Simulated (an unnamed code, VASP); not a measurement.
# Two plane-wave programs on Os

File INCAR:

```
PREC = Accurate
ENCUT = 600
EDIFF = 1E-6
ISMEAR = -1
SIGMA = 0.1
LREAL = False
LASPH = True
NELM = 60
ALGO = Normal
ISIF = 3
LWAVE = False
LCHARG = False
GGA = PS
IBRION = 2
NSW = 80
EDIFFG = -0.01
```

File KPOINTS:

```
Automatic mesh
0
Gamma
  13 13 4
```

File POSCAR:

```
Os
1.0
    2.7047363762      0.0000000000      0.0000000000
   -1.3523681881      2.3423704123      0.0000000000
    0.0000000000      0.0000000000      8.8336690046
Os
4
Direct
    0.0000000000      0.0000000000      0.0000000000
    0.0000000000      0.0000000000      0.5000000000
    0.3333333333      0.6666666667      0.2500000000
    0.6666666667      0.3333333333      0.7500000000
```

Input for the unnamed code:

```yaml
crystal:
  lattice:
    - [2.7047363762, 0.0, 0.0]
    - [-1.3523681881, 2.3423704123, 0.0]
    - [0.0, 0.0, 8.8336690046]
  atoms:
    - { symbol: Os, position: [0.0, 0.0, 0.0] }
    - { symbol: Os, position: [0.0, 0.0, 0.5] }
    - { symbol: Os, position: [0.3333333333, 0.6666666667, 0.25] }
    - { symbol: Os, position: [0.6666666667, 0.3333333333, 0.75] }
hamiltonian:
  xc: pbesol
  pseudopotentials:
    kind: paw
    paw:
      Os: "pseudopotentials/Os.paw"
basis:
  ecutwfc: 420
  fft_grid_basis: typed
kpoints:
  mp_grid: { grid: [13, 13, 4], shift: [0, 0, 0] }
magnetization:
  spin_polarized: false
scf:
  occupations: { method: fermi_dirac, width: 0.1 }
relax:
  max_steps: 60
  f_tol: 0.01
  cell: {}
```

Alike in both runs: task relaxation of cell and atoms; functional PBEsol; k mesh 13 × 13 × 4; occupations fermi-dirac, width 0.1 eV; no spin polarisation.

|  | VASP | unnamed code |
| --- | --- | --- |
| version | VASP 6.6.1 | unnamed code |
| potentials or method | VASP PAW PBE potentials, release 64 (Os), cutoff 600 eV | plane waves (420 eV) with PAW, scalar-relativistic |
| valence electrons in the cell | 32 | 64 |

The unnamed code gave:

- relaxed volume (Å³/atom): 13.95
- relaxed cell length with the largest relative difference (Å): 2.717

Problem. Estimate VASP's values.

Solution. Relaxed volume (Å³/atom): 13.97; relaxed cell length with the largest relative difference (Å): 2.719.

VASP's potentials were made for PBE, not for PBEsol, and the unnamed code warns of the same on its side. VASP's potentials hold 32 valence electrons a cell and the unnamed code's 64, so a difference there can come from the potentials and not from the codes.

Neither program's run includes spin-orbit coupling. Noted on VASP's run: too few bands were computed for a metal, which may touch its energy and stress.

Refining the calculation:

The output of the VASP run above holds a warning:

```
Your highest band is occupied at some k-points! Unless you are
performing a calculation for an insulator or semiconductor, without
unoccupied bands, you have included TOO FEW BANDS!! Please increase
the parameter NBANDS in file INCAR to ensure that the highest band
is unoccupied at all k-points. It is always recommended to include
a few unoccupied bands to accelerate the convergence of
molecular-dynamics runs (even for insulators or semiconductors),
since the presence of unoccupied bands improves wavefunction
prediction and helps to suppress 'band-crossings'.
```

With 20 bands the highest one wasn't always empty. A run without an empty band can't tell whether further states should be occupied, and if they should, its results are off.

So the calculation was run again with this line in the INCAR, all else as before:

```
NBANDS = 28
```

The warning no longer appears.

|  | first run | second run |
| --- | --- | --- |
| relaxed volume per atom (Å³) | 13.97 | 13.97 |
| relaxed length of the first cell vector (Å) | 2.719 | 2.719 |

Here the values hardly move, which could only be known by checking.

Both runs used VASP 6.6.1, the later one in a build with local bug fixes.
